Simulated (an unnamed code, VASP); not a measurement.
# WS2 (Tungstenite) in two plane-wave programs, part 2 of 2

Aim: how closely do two programs agree when they are given the same cell, functional and k mesh? The cell is taken from a series of runs on this material, whose earlier steps may have relaxed, scaled, displaced or heated it; both programs get it as it stands.

VASP 6.6.1 and the unnamed code.

So far: Starting point; VASP: G0W0 gap, HSE06 form with 90 % exact exchange, screening 0.2078 1/A with an exact-exchange share of 0.9.

### Step 3. The unnamed code: G0W0 gap, HSE06 form with 90 % exact exchange, screening 0.2078 1/A with an exact-exchange share of 0.9

Level of this step: the unnamed code beside VASP: G0W0 on Kohn-Sham DFT, plane waves, HSE06 form with 90 % exact exchange, screening 0.2078 1/A (unnamed code).

The unnamed code runs on its PAW soft_1 files.

The same cell, functional and mesh now go to the unnamed code, which takes its cutoff from its data sets.

The input, input.yaml:

```yaml
crystal:
  lattice:
    - [3.1532, 0.0, 0.0]
    - [-1.5766, 2.7307513032, 0.0]
    - [0.0, 0.0, 12.323]
  atoms:
    - { symbol: W, position: [0.3333333333, 0.6666666667, 0.25] }
    - { symbol: W, position: [0.6666666667, 0.3333333333, 0.75] }
    - { symbol: S, position: [0.3333333333, 0.6666666667, 0.6225] }
    - { symbol: S, position: [0.6666666667, 0.3333333333, 0.1225] }
    - { symbol: S, position: [0.3333333333, 0.6666666667, 0.8775] }
    - { symbol: S, position: [0.6666666667, 0.3333333333, 0.3775] }
kpoints:
  mp_grid: { grid: [6, 6, 2] }
hamiltonian:
  xc:
    exchange: pbe
    correlation: pbe
    exx: { coeff: 0.9, omega: 0.2078 }
  pseudopotentials: { kind: paw, paw: { folder: soft_1 } }
scf:
  occupations: { method: fixed }
gw:
  n_empty_bands: 442
  ecut_chi: 150.0
  qp_bands: [v2, c2]
  qp_kpoints: band_edges
  screening: { model: contour_deformation }
```

Command:

```
dft run input.yaml --threads 4 --pin off --max-ram 138240MiB --backend cuda --events-out ev --progress --plain --runs-dir out --devices 1 --max-vram 26GiB
```

Numbers of over 12 decimals in the logs are rounded to 6 here.

The program printed:

```text
GPUs: using 1 of 1 available (devices: 1).
Engine: dft, x86_64-unknown-linux-gnu
Pseudopotentials: kind: paw
Pseudopotential: W, paw, valence charge 14, recommended cutoff 420 eV (normal), soft_1/W.paw
Pseudopotential: S, paw, valence charge 6, recommended cutoff 420 eV (normal), soft_1/S.paw
Functional definition: unnamed
  parameter a_1 = 0.9
  parameter omega_1 = 0.2078/angstrom
  exchange = pbe_x + (-a_1)*pbe_x_sr(omega_1) + a_1*exact_x_sr(omega_1)
  correlation = pbe_c
davidson cushion auto → on  (no smearing: the cushion is to keep the highest requested band from converging to the state above it; pin scf.eigensolver.cushion to override)
device memory: the entry about to start is reckoned to put 1.1 GiB on a device that reports 63.7 GiB free (of which the cap on the GPU budget leaves the run 26.0 GiB)
GPU FFT provider: cuFFT
GPU libraries: cuBLAS 13.8.2, cuFFT 12.4.0, cuSOLVER 12.3.4
Crystal: 6 atoms, lattice volume = 106.108 Å³
Basis set: ecut = 420 eV, 2057 PW (Γ)
Bands: 32, of which v1, the nominal top of the filled ones, is band 26 counted from 1 (25 counted from 0)
Symmetry: 24 space group operations
Space group: P63/mmc (ITA 194), of the structure as read, at distance tolerance 4.7e-5 Å
k-points: 14 of 72
Non-local potential: W, projectors of the file, l = 0: 3, l = 1: 2, l = 2: 2, l = 3: 1
Non-local potential: S, projectors of the file, l = 0: 2, l = 1: 2, l = 2: 1
PAW form: soft (Blöchl's): semilocal exchange-correlation on the pseudo side does not see the compensation charge
PAW frozen core: W, regenerated for the run's functional, and the local potential with it (the file was generated under x = pbe(κ = 0.804, μ = 0.219515), c = pbe(β = 0.066725))
PAW frozen core: S, regenerated for the run's functional, and the local potential with it (the file was generated under x = pbe(κ = 0.804, μ = 0.219515), c = pbe(β = 0.066725))
PAW one-centre angular grid: W, 590 points (default); XC on 64 Gauss nodes
PAW one-centre angular grid: S, 110 points (default); XC on 64 Gauss nodes
Initial density: superposition of atomic densities (chi_scale 0.1, normalization cell, long waves kept (reshape's long-wave potential 0.03 eV rms))
Initial wavefunctions: pseudopotential atomic-orbital guess
GPU buffer pool allocated for 51840 grid points (all kernels)
GPU transforms: local potential and band sums: pruned to the plane-wave sphere, on 24×24×90
Functional: x = pbe(κ = 0.804, μ = 0.219515), c = pbe(β = 0.066725), warm-up for x = pbe(κ = 0.804, μ = 0.219515) + 0.9 (exact − pbe) at short range (hse, ω = 0.2078 Å⁻¹), c = pbe(β = 0.066725)
SCF iter   1: F=—  HF=-24385.857701 eV  |F-HF|=—  |Δ(HF+E_count)|=         —  Δρ=4.71e-2  dr2=2.99e0  ethr=1.00e-1  ⟨swp⟩=3.9  Hψ=1370  notcnv=0
preconditioner: auto → none  [insulator: Δε(μ)=0.912 eV  Ē_g=8.801 eV  n_scr=26 (ndim 8)  ℏωp=21.6 eV  f_vac=0.001]
SCF iter   2: F=—  HF=-24385.012408 eV  |F-HF|=—  |Δ(HF+E_count)|=   8.45e-1  Δρ=1.79e-2  dr2=3.33e-1  ethr=5.74e-3  ⟨swp⟩=3.3  Hψ=1279  notcnv=0
SCF iter   3: F=—  HF=-24385.055020 eV  |F-HF|=—  |Δ(HF+E_count)|=   4.26e-2  Δρ=1.40e-2  dr2=5.94e-1  ethr=6.41e-4  ⟨swp⟩=4.3  Hψ=1261  notcnv=0  defer=1
SCF iter   4: F=—  HF=-24384.968920 eV  |F-HF|=—  |Δ(HF+E_count)|=   8.61e-2  Δρ=7.28e-3  dr2=6.02e-2  ethr=6.41e-4  ⟨swp⟩=3.4  Hψ=1170  notcnv=0
iter 5 solved again at ethr=5.55e-6 eV; its pass at ethr=1.16e-4 eV (dr2=2.89e-3 eV) is discarded
SCF iter   5: F=—  HF=-24384.961472 eV  |F-HF|=—  |Δ(HF+E_count)|=   7.45e-3  Δρ=1.57e-3  dr2=2.64e-3  ethr=5.55e-6  ⟨swp⟩=3.1  Hψ=2086  notcnv=0
eigensolver tolerance schedule: the retry pair's looser diagonalisation over-reported the residual by 0.10 of it (diagonalisation noise at 0.10 of the residual, at the tolerance the schedule requests for it); recorded, not acted on — ethr = c·dr2/N_el stays at c = 1.0e-1
SCF iter   6: F=-24384.961313 eV  HF=-24384.961305 eV  |F-HF|=7.62e-6  |Δ(HF+E_count)|=   1.67e-4  Δρ=2.17e-4  dr2=1.75e-5  ethr=5.07e-6  ⟨swp⟩=3.0  Hψ=1086  notcnv=0
SCF 1 stopped early in 6 iterations: F = -24384.961313 eV  dr2 = 1.75e-5
  greatest PAW one-centre occupation: 0.999 electrons in one spin orbital (limit 2), on the W atom at site 1 (counted from 0), in its partial waves of l = 0
device memory: the entry about to start is reckoned to put 1.4 GiB (of the 1.5 GiB reckoned in all, the device holds 0.1 GiB already) on a device that reports 63.6 GiB free (of which the cap on the GPU budget leaves the run 25.9 GiB)
GPU FFT provider: cuFFT
GPU libraries: cuBLAS 13.8.2, cuFFT 12.4.0, cuSOLVER 12.3.4
Initial density: handed on by an earlier stage of this run
Initial wavefunctions: those handed on with the density
GPU buffer pool allocated for 51840 grid points (all kernels)
GPU transforms: local potential and band sums: pruned to the plane-wave sphere, on 24×24×90
[...]
Frozen-core exchange: fock
SCF iter   1: F=—  HF=-24400.596754 eV  |F-HF|=—  |Δ(HF+E_count)|=         —  Δρ=4.47e-5  dr2=5.51e-7  ethr=1.82e-7  ⟨swp⟩=3.1  Hψ=1044  notcnv=0
preconditioner: auto → none  [insulator: Δε(μ)=3.140 eV  Ē_g=13.674 eV  n_scr=26 (ndim 8)  ℏωp=21.6 eV  f_vac=0.015]
SCF iter   2: F=—  HF=-24400.596755 eV  |F-HF|=—  |Δ(HF+E_count)|=   6.03e-7  Δρ=2.53e-5  dr2=1.95e-7  ethr=7.45e-10  ⟨swp⟩=4.3  Hψ=1461  notcnv=0  defer=1
[...]
Exchange-term sweep: 11 of 14 (spin, k) points
Exchange-term sweep: 12 of 14 (spin, k) points
Exchange-term sweep: 13 of 14 (spin, k) points
Exchange-term sweep: 14 of 14 (spin, k) points
G₀W₀ screening: q 1/14
[... further progress lines ...]
hybrid SCF converged: 3 outer / 16 inner (+6 warm-up), last move |dexx| = 2.62e-6 eV, tail = 3.19e-7 eV
Stability not checked: this state was not tested for a lower state beside it, because the functional holds exact exchange (a hybrid, or Hartree-Fock), whose exchange loop this test does not read (fock_operator; see scf.lower_state_search)
Free energy (F): -24400.596756 eV
Frozen-core exchange: fock
Harris-Foulkes:  -24400.596756 eV  (|F-HF|=5.93e-8)
Internal energy: -24400.596756 eV  (E = F + TS)
E sigma→0 (E₀):  -24400.596756 eV
Fermi energy:    10.384519 eV
--- Per-component energies (eV) ---
  E_band       = -692.789077
  E_kinetic    = 1253.503146
  E_local      = -3345.623118  (includes V_loc(G=0)·N_el)
  E_nonlocal   = 95.227014
  E_hartree    = 1380.757424
  E_xc         = -248.538568
  E_vxc        = -219.159124  (∫ρ·V_xc dr)
  E_exx        = -455.842479  (= α·E_x^exact, valence–valence)
  E_paw        = -19783.652969  (= ΣΔE_a)
  E_vpaw       = -326.554280  (= ΣTr[D̂ρ^β])
  E_aug_tail   = 0.000301  (compensation charges beyond the density's cutoff)
  E_ewald      = -3274.764942
  E_core_change = -21.662564  (= ΣΔE_core)
  E_smearing   = -0.000000  (= −TS)
  E_closure    = -0.000000  (closes the sum)
  Σ components = -24400.596756   (vs F -24400.596756, Δ=3.64e-12)
--- Band table (eV; the first three rows and the last of 14) ---
  k-point 0: bands = [... 22 lower, 7.3815, 7.7363, 8.8213, 10.3845, 15.3458, 15.3458, 15.5345]
  k-point 1: bands = [... 22 lower, 7.3403, 7.3403, 9.8989, 9.8989, 15.4444, 15.4444, 15.4444]
  k-point 2: bands = [... 22 lower, 6.8836, 7.8288, 8.6776, 9.2817, 14.3410, 14.8735, 15.1232]
  k-point 13: bands = [... 22 lower, 5.6525, 5.6525, 9.8078, 9.8078, 13.5317, 13.5317, 15.8647]
  guard bands above this table: 3 of the run's 32 bands. The solve was not asked for them (output.publish_guard_bands: true or output.eigenvalues: true publishes all)
--- G₀W₀: contour deformation, 6 samples at zero and on the imaginary axis and 2 off it, 72 q-points, 442 empty bands' worth ---
  eigenvalues of the whole cell's RPA ε∞ on this k-mesh (on a slab, of 1 + 4πα/V) = 3.7042, 7.3276, 7.3276; static W/v taken at q = 0 is 0.145408
  bands read: the sum over 468 bands ends inside a degenerate multiplet in 1 slot, whose members it reads at an even weight; the widest, k=0: bands 468 to 469 (counted from 1) at 1/2 each
  gw.qp_kpoints: band_edges: 10 of 14 stored k-points solved, in 1 pass; an edge of the gap read off the rows below is read off those points alone
    valence top: of the k-points left out ik 6 came nearest to being solved in a further pass, in band 26 (counted from 1, as in the quasiparticle table): it holds the edge there only if its correction is more favourable than any solved in that band by at least 1.956 eV; those differ by 0.463 eV
    conduction bottom: of the k-points left out ik 4 came nearest to being solved in a further pass, in band 27 (counted from 1, as in the quasiparticle table): it holds the edge there only if its correction is more favourable than any solved in that band by at least 0.601 eV; those differ by 0.447 eV
    ik  band        ε_KS         Σx   Σc(E_QP)       V_xc       Z   E_QP_lin       E_QP  E_QP is
     0    25      8.8213   -18.3612     0.8279   -18.3619  0.8249     9.6459     9.6499  root
     0    26     10.3845   -19.5279     0.5188   -19.6372  0.8291    11.0110    11.0127  root
     0    27     15.3458   -13.3778    -3.8045   -16.5423  0.8213    14.7089    14.7059  root
     0    28     15.3458   -13.3778    -3.8045   -16.5423  0.8213    14.7089    14.7059  root
     1    25      9.8989   -19.2172     0.6766   -19.2631  0.8288    10.6190    10.6215  root
     1    26      9.8989   -19.2172     0.6766   -19.2631  0.8288    10.6190    10.6215  root
     1    27     15.4444   -13.3532    -3.9017   -16.5715  0.8228    14.7644    14.7610  root
     1    28     15.4444   -13.3532    -3.9017   -16.5715  0.8228    14.7644    14.7610  root
     2    25      8.6776   -18.8181     0.8928   -18.8329  0.8235     9.5804     9.5852  root
     2    26      9.2817   -19.1599     0.7647   -19.1984  0.8266    10.0816    10.0849  root
     2    27     14.3410   -12.5892    -3.7229   -15.7660  0.8305    13.7968    13.7949  root
     2    28     14.8735   -13.4728    -3.7927   -16.6777  0.8244    14.2880    14.2856  root
     3    25      9.1251   -19.1566     0.8370   -19.1719  0.8260     9.9734     9.9773  root
     3    26      9.1251   -19.1566     0.8370   -19.1719  0.8260     9.9734     9.9773  root
     3    27     14.7007   -12.9451    -3.7883   -16.1532  0.8275    14.1227    14.1205  root
     3    28     14.7007   -12.9451    -3.7883   -16.1532  0.8275    14.1227    14.1205  root
     8    25      8.3113   -19.2102     0.9590   -19.2058  0.8220     9.2603     9.2659  root
     8    26      8.3257   -19.2361     0.9485   -19.2537  0.8212     9.2860     9.2918  root
     8    27     13.5257   -12.2859    -3.5719   -15.4385  0.8358    13.1074    13.1064  root
     8    28     14.6697   -13.4671    -3.8783   -16.7609  0.8258    14.0874    14.0851  root
     9    25      8.3273   -19.2334     0.9526   -19.2392  0.8217     9.2800     9.2857  root
     9    26      8.3273   -19.2334     0.9526   -19.2392  0.8217     9.2800     9.2857  root
     9    27     14.0562   -12.7691    -3.6987   -15.9789  0.8323    13.5687    13.5673  root
     9    28     14.0562   -12.7691    -3.6987   -15.9789  0.8323    13.5687    13.5673  root
[...]
12    25      9.6893   -18.1792     0.3440   -18.3617  0.8315    10.2146    10.2158  root
    12    26      9.9428   -18.6105     0.2886   -18.8249  0.8313    10.4448    10.4459  root
    12    27     13.5316   -15.2962    -3.5119   -18.5714  0.8280    13.2951    13.2947  root
    12    28     13.5316   -15.2962    -3.5119   -18.5714  0.8280    13.2951    13.2947  root
    13    25      9.8078   -18.3638     0.3154   -18.5621  0.8315    10.3204    10.3215  root
    13    26      9.8078   -18.3638     0.3154   -18.5621  0.8315    10.3204    10.3215  root
    13    27     13.5317   -15.2990    -3.5119   -18.5741  0.8280    13.2953    13.2949  root
    13    28     13.5317   -15.2990    -3.5119   -18.5741  0.8280    13.2953    13.2949  root
```

Run time: 62 s. Hardware: 1 × NVIDIA H100 80GB HBM3 (shared by up to 3 runs) with 4 threads of AMD EPYC 7R13 (Zen 3), shared host; peak memory 2.1 GiB.

Reading the cycles: dr2 is the Hartree energy of the density residual (eV), the measure of convergence; HF is the Harris–Foulkes estimate of the energy, which meets the free energy F at convergence.

### Step 4. Side by side

Known differences besides the potentials themselves: exact exchange at q = 0 is treated differently, which shows on coarse meshes; VASP keeps PBE cores, the unnamed code makes them for the functional; fixed occupations in the unnamed code, narrow Gaussian smearing in VASP; the cutoff is 420 eV in the unnamed code and 340 eV in VASP; the unnamed code integrates over frequency by contour deformation, VASP on a grid of NOMEGA points; the unnamed code's G0W0 levels solve the quasiparticle equation, VASP's are linearised. Total energies have different zeros and are not compared.

Compared:

| quantity | unnamed code | VASP | difference |
| --- | --- | --- | --- |
| G0W0 gap on the mesh (eV) | 2.09 | 2.17 | -0.08 |
| Kohn-Sham gap under it (eV) | 3.14 | 3.15 | -0.01 |

### Step 5. Results

```yaml
difference_in_g0w0_gap_on_the_mesh_g0w0_gap_hse06_form_with_90_exact_exchange_screening_0p2078_1_a_with_an_exact_exchange_share_of_0p9: -0.078 eV
```

What this shows: The difference in G0W0 gap on the mesh is -0.078 eV (G0W0 gap, HSE06 form with 90 % exact exchange, screening 0.2078 1/A with an exact-exchange share of 0.9). How closely two codes agree says nothing of how well the functional describes the real material.

### Going back to the frequency grid

The run discussed here is from an earlier part, so its input isn't shown above.

The frequency grid of VASP's G0W0 run drew no warning, which doesn't mean that it is fine enough. NOMEGA = 64 has to cover frequencies up to 294 eV, and near 10 eV its points are 1.33 eV apart. A coarse grid also brings a wide broadening, because the default CSHIFT goes as OMEGAMAX/NOMEGA, and that shifts the quasiparticle levels.

The rerun takes more frequencies, sets the end of the grid's dense part (OMEGAMAX), and fixes CSHIFT so that grid and broadening can be tested one at a time. After a fresh ground state and empty bands, the GW step runs with these changes:

```diff
-NOMEGA = 64
+NOMEGA = 384
+MAXMEM = 1400
+OMEGAMAX = 30
+CSHIFT = 0.2
```

MAXMEM only caps each rank's memory. Started by `mpirun -np 8 vasp_std`, it gives these band edges in OUTCAR:

```text
 k-point   1 :       0.0000    0.0000    0.0000
  band No.  KS-energies  QP-energies   sigma(KS)   V_xc(KS)     V^pw_x(r,r')   Z            occupation Imag(sigma)
    ...
     26       6.4019       7.0867     -15.4984     -16.3229     -16.2122       0.8306       2.0000       0.0062
    ...
 k-point   5 :       0.1667    0.1667    0.0000
  band No.  KS-energies  QP-energies   sigma(KS)   V_xc(KS)     V^pw_x(r,r')   Z            occupation Imag(sigma)
    ...
     27       9.5821       9.1873     -13.1256     -12.6530      -9.4976       0.8353       0.0000      -0.0300
```

The series that tests it:

| run | NOMEGA | OMEGAMAX (eV) | CSHIFT (eV) | spacing near 10 eV (eV) | gap (eV) |
| --- | --- | --- | --- | --- | --- |
| first run | 64 | default | default | 1.33 | 2.172 |
| the same again | 64 | default | default | 1.33 | 2.172 |
| test | 192 | 30 | 0.4 | 0.30 | 2.109 |
| test | 192 | 30 | 0.2 | 0.30 | 2.103 |
| rerun | 384 | 30 | 0.2 | 0.15 | 2.101 |

Doubling the grid from 192 to 384 points moves the gap by 2 meV. Halving the broadening from 0.4 to 0.2 eV moves it by 6 meV. The rerun is thus converged in the frequency integration to about 0.02 eV. The first run was on 8 MPI ranks of AMD EPYC 7R13 (Zen 3), shared host. The new runs used another build of VASP 6.6.1, on 8 MPI ranks of AMD EPYC (Zen 3) in a virtual machine, shared host.

The quasiparticle gap on this mesh is 2.10 eV, not 2.17 eV: the first grid put it 0.07 eV (3 %) too high. The GW correction to the starting gap is -1.05 eV in place of -0.98 eV. Any other number that rests on VASP's first quasiparticle levels is still that of the coarse grid. The reruns keep the bands, response cutoff and k mesh of the first, so they say nothing about convergence in those.

Beside the unnamed code, whose run is unchanged:

| quantity (eV) | unnamed code | VASP, first | VASP, rerun | difference, first | difference, rerun |
| --- | --- | --- | --- | --- | --- |
| G0W0 gap | 2.09 | 2.17 | 2.10 | -0.08 | -0.01 |

The two programs' G0W0 gaps were 0.08 eV apart, and now are 0.01 eV apart. Most of the first difference came from VASP's frequency grid.

[Lines on the potential files, build, host, timing and source positions are cut from VASP's logs without a mark.]

[Logs are printed without paths, hosts, clocks, repeated set-up lines and the standing remarks that a program may print on its own settings, such as how far it seeks lower states.]

[Hosts, paths, dates, database ids (printed as entryN), source tags and the programs' standing remarks are cut or masked in the printed files.]
